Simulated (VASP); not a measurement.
# Na2N (P6/mmm) in VASP: further runs, part 2 of 2

VASP 6.6.1. The steps go on from the part before.

## 3. Relaxation of cell and atoms, PBE

This run uses another cell than the first one, of 20.77 Å³/atom, 1.145 times its volume.

File INCAR:

```
SYSTEM = Na2N
PREC = Accurate
ENCUT = 600
EDIFF = 1E-6
ISMEAR = 0
SIGMA = 0.1
LREAL = .FALSE.
LASPH = .TRUE.
NELM = 100
ALGO = Normal
ISIF = 3
LWAVE = .FALSE.
LCHARG = .FALSE.
GGA = PE
IBRION = 2
NSW = 90
EDIFFG = -0.04
```

File KPOINTS:

```
regular mesh
0
G
  6 6 4
  0 0 0
```

File POSCAR:

```
Na2N
1.0
    4.2518130300      0.0000000000      0.0000000000
   -2.1259065200      3.6821781000      0.0000000000
    0.0000000000      0.0000000000      3.9793491100
Na N
2 1
Direct
    0.3333333300      0.6666666700      0.0000000000
    0.6666666700      0.3333333300      0.0000000000
    0.0000000000      0.0000000000      0.0000000000
```

Potentials or basis: VASP PAW PBE potentials, release 64 (Na_pv, N).

Started as:

```sh
cat potpaw_PBE.64/Na_pv/POTCAR potpaw_PBE.64/N/POTCAR > POTCAR
mpirun -np 1 vasp_std > vasp.out
```

OUTCAR:

```text
SYSTEM = Na2N
   PREC = Accurate
   ENCUT = 600
   EDIFF = 1E-6
   ISMEAR = 0
   LREAL = .FALSE.
   LASPH = .TRUE.
   NELM = 100
   ISIF = 3
   GGA = PE
   IBRION = 2
   NSW = 90
   EDIFFG = -0.04

 ion  position               nearest neighbor table
   1  0.333  0.667  0.000-   2 2.45   2 2.45   2 2.45
   2  0.667  0.333  0.000-   1 2.45   1 2.45   1 2.45
   3  0.000  0.000  0.000-

  LATTYP: Found a hexagonal cell.
 ALAT       =     4.2518130300
 C/A-ratio  =     0.9359181794

  Lattice vectors:

 A1 = (   4.2518130300,   0.0000000000,   0.0000000000)
 A2 = (  -2.1259065200,   3.6821781000,   0.0000000000)
 A3 = (   0.0000000000,   0.0000000000,   3.9793491100)

Analysis of symmetry for initial positions (statically):
=====================================================================
 Subroutine PRICEL returns:
 Original cell was already a primitive cell.

 Routine SETGRP: Setting up the symmetry group for a
 hexagonal supercell.

 Subroutine GETGRP returns: Found 24 space group operations
 (whereof 24 operations were pure point group operations)
 out of a pool of 24 trial point group operations.

The static configuration has the point symmetry D_6h.

Analysis of symmetry for dynamics (positions and initial velocities):
=====================================================================
 Subroutine PRICEL returns:
 Original cell was already a primitive cell.

 Routine SETGRP: Setting up the symmetry group for a
 hexagonal supercell.

 Subroutine GETGRP returns: Found 24 space group operations
 (whereof 24 operations were pure point group operations)
 out of a pool of 24 trial point group operations.

The dynamic configuration has the point symmetry D_6h.

 Subroutine INISYM returns: Found 24 space group operations
 (whereof 24 operations are pure point group operations),
 and found     1 'primitive' translations

----------------------------------------------------------------------------------------

                                     Primitive cell

  volume of cell :      62.3004

[... 139 lines left out ...]

  FORCE on cell =-STRESS in cart. coord.  units (eV):
  Direction    XX          YY          ZZ          XY          YZ          ZX
  --------------------------------------------------------------------------------------
  -------------------------------------------------------------------------------------
  Total        1.1086151      1.1086151     -0.7554211     -0.0000000      0.0000000      0.0000000
  in kB       28.5102081     28.5102082    -19.4271327     -0.0000000      0.0000000      0.0000000
  external PRESSURE =      12.5310945 kB  Pullay stress =       0.0000000 kB
[... 92 lines left out ...]
  FREE ENERGIE OF THE ION-ELECTRON SYSTEM (eV)
  ---------------------------------------------------
  free  energy   TOTEN  =        -8.2101269304 eV

  energy  without entropy=       -8.1781017136  energy(sigma->0) =       -8.19411432

 E-fermi :  -0.0229     XC(G=0):  -7.6490

 val. band max:       -0.0339181730   @ k =   0.5000   0.0000   0.5000
 cond. band min:      -0.0185463517   @ k =   0.3333   0.1667   0.2500
 fundamental gap:      0.0153718213
 Fermi energy:        -0.0229416774

 k-point     1 :       0.0000    0.0000    0.0000
  band No.  band energies     occupation
      1     -23.6752      2.00000
      2     -23.6752      2.00000
      3     -23.5919      2.00000
      4     -23.4805      2.00000
      5     -23.3176      2.00000
      6     -23.3176      2.00000
      7     -11.2587      2.00000
      8      -0.1661      1.95703
      9      -0.1661      1.95703
     10       0.6343      0.00000
     11       0.7497      0.00000
     12       7.8702      0.00000
     13       7.8702      0.00000
[... 306 lines left out ...]
  band No.  band energies     occupation
      1     -23.7452      2.00000
      2     -23.5560      2.00000
      3     -23.5560      2.00000
      4     -23.4993      2.00000
      5     -23.4993      2.00000
      6     -23.2559      2.00000
      7     -10.9145      2.00000
      8      -0.5391      2.00000
      9      -0.4918      2.00000
     10      -0.4918      2.00000
     11       4.2510      0.00000
     12       4.2511      0.00000
     13       8.1901      0.00000

[... ionic steps 4 to 11 ...]

--------------------------------------- Ionic step       12  -------------------------------------------

 number of electron      18.9999993 magnetization

------------------------ aborting loop because EDIFF is reached ----------------------------------------
[... 69 lines left out ...]
--------------------------------------- Ionic step       14  -------------------------------------------

 number of electron      18.9999990 magnetization

 Free energy of the ion-electron system (eV)
  ---------------------------------------------------
  ext. energy  EPLUGINS =         0.00000000
  ---------------------------------------------------
  free energy    TOTEN  =        -8.28752790 eV

  energy without entropy =       -8.26106930  energy(sigma->0) =       -8.27429860

 E-fermi :   0.6033     XC(G=0):  -8.2220

 val. band max:        0.6022526820   @ k =   0.3333   0.1667   0.2500
 cond. band min:       0.6034592142   @ k =   0.1667   0.1667   0.5000
 fundamental gap:      0.0012065322
 Fermi energy:         0.6033378122

 k-point     1 :       0.0000    0.0000    0.0000
  band No.  band energies     occupation
      1     -23.1394      2.00000
      2     -23.1394      2.00000
      3     -23.0347      2.00000
      4     -22.9205      2.00000
      5     -22.7582      2.00000
      6     -22.7582      2.00000
      7     -10.8127      2.00000
      8       0.2867      1.99999
      9       0.2867      1.99999
     10       1.2983      0.00000
     11       1.7177      0.00000
     12       8.2214      0.00000
     13       8.2214      0.00000
[... 348 lines left out ...]
  FREE ENERGIE OF THE ION-ELECTRON SYSTEM (eV)
  ---------------------------------------------------
  free  energy   TOTEN  =        -8.2875279013 eV

  energy  without entropy=       -8.2610693046  energy(sigma->0) =       -8.27429860

 reached required accuracy - stopping structural energy minimisation
```

Wall time 72 s (1 thread of AMD EPYC 9R45 (Zen 5), shared host); peak memory 0.17 GiB.

What came out:

* Free energy: -8.2875 eV
* Relaxed volume: 17.90 Å³/atom
* Relaxed cell: a = 4.336 Å, b = 4.336 Å, c = 3.298 Å, α = 90.00°, β = 90.00°, γ = 120.00°
* Space group after relaxing (to 0.05 Å): P6/mmm (No. 191)
* Energy gained by relaxing: 38.9 meV/atom
* Ionic steps: 14
* Pressure after relaxing: 0.0 GPa

Step by step:
| step | energy change (eV) | largest force (eV/Å) | pressure (GPa) | volume (Å³) |
| --- | --- | --- | --- | --- |
| 1 | 0.0000 | 0.0000 | 1.25 | 62.30 |
| 2 | -0.0332 | 0.0000 | -0.12 | 63.76 |
| 3 | -0.0394 | 0.0000 | -1.05 | 64.88 |
| 4 | -0.0395 | 0.0000 | -0.92 | 64.76 |
| 5 | -0.0498 | 0.0000 | -0.98 | 63.74 |
| 6 | -0.0746 | 0.0000 | -0.94 | 61.20 |
| 7 | -0.1112 | 0.0000 | -0.61 | 56.16 |
| 8 | 0.0180 | 0.0000 | 1.74 | 46.22 |
| 9 | -0.1147 | 0.0000 | -0.39 | 55.10 |
| 10 | -0.1155 | 0.0000 | -0.48 | 54.60 |
| 11 | -0.0934 | 0.0000 | 0.26 | 50.40 |
| 12 | -0.1158 | 0.0000 | -0.41 | 54.21 |
| 13 | -0.1150 | 0.0000 | 0.51 | 53.02 |
| 14 | -0.1168 | 0.0000 | -0.02 | 53.70 |

Final structure:
```yaml
crystal:
  lattice:
    - [4.33591, 0.00000, 0.00000]
    - [-2.16796, 3.75501, 0.00000]
    - [0.00000, 0.00000, 3.29839]
  atoms:
    - { symbol: Na, position: [0.33333, 0.66667, 0.00000] }
    - { symbol: Na, position: [0.66667, 0.33333, 0.00000] }
    - { symbol: N, position: [0.00000, 0.00000, 0.00000] }
```

Caveat: the k points lie up to 0.48 Å⁻¹ apart in the final cell.

## 4. Relaxation of cell and atoms, PBE

This run uses another cell than the first one, of 20.77 Å³/atom, 1.145 times its volume.

File INCAR:

```
SYSTEM = Na2N
PREC = Accurate
ENCUT = 600
EDIFF = 1E-7
ISMEAR = 0
SIGMA = 0.1
LREAL = .False.
LASPH = .True.
NELM = 120
ALGO = Normal
ISIF = 3
LWAVE = .False.
LCHARG = .False.
GGA = PE
IBRION = 2
NSW = 90
EDIFFG = -0.04
GGA_COMPAT = .False.
NELMIN = 4
```

File KPOINTS:

```
Automatic mesh
0
Gamma
  6 6 4
  0 0 0
```

POSCAR is that of step 3.

Potentials or basis: VASP PAW PBE potentials, release 64 (Na_sv, N).

Started as:

```sh
cat potpaw_PBE.64/Na_sv/POTCAR potpaw_PBE.64/N/POTCAR > POTCAR
mpirun -np 1 vasp_std > vasp.out
```

It took 65 s on 1 thread of Intel Xeon 6975P-C (Granite Rapids), shared host; peak memory 0.19 GiB.

The run converged, but its numbers aren't listed here, since they failed a check.

Caveat: the k points lie up to 0.50 Å⁻¹ apart in the final cell; the cutoff lies under the usual one of these potentials, which adds a basis-set error; the volume moved by over 15 % at a fixed basis, so the end points are rough.

A closer look at the VASP input:

A setting needs another look in one of the VASP runs behind these results (Na2N, PBE, 6×6×4 mesh, Na_sv). ENCUT = 600 eV lies below the default cutoff (ENMAX) of the Na_sv potential. An incomplete basis shows most in the stress, where it acts as a false pressure (Pulay stress), and so also in a relaxed cell. The usual choice for stresses is about 1.3 times the largest ENMAX.

The run was repeated with this line in the INCAR, all else as before:

```
ENCUT = 840
```

|  | first run | second run |
| --- | --- | --- |
| relaxed volume per atom (Å³) | 16.06 | 17.55 |
| relaxed length of the first cell vector (Å) | 4.195 | 4.325 |
| relaxed length of the third cell vector (Å) | 3.162 | 3.250 |

With the change the relaxed volume per atom grows by 1.49 Å³ (9.3 %). As far as this setting goes, the second run's values are the better ones. But the second run ends far from its input cell, whose plane waves it kept, so it should be relaxed again from there. The other settings and the input cell are as before, and weren't tested.

Both runs used VASP 6.6.1, the later one in a build with local bug fixes that don't change this comparison. The second took 136 s on one core of an Intel Xeon 6975P-C, on a shared host.
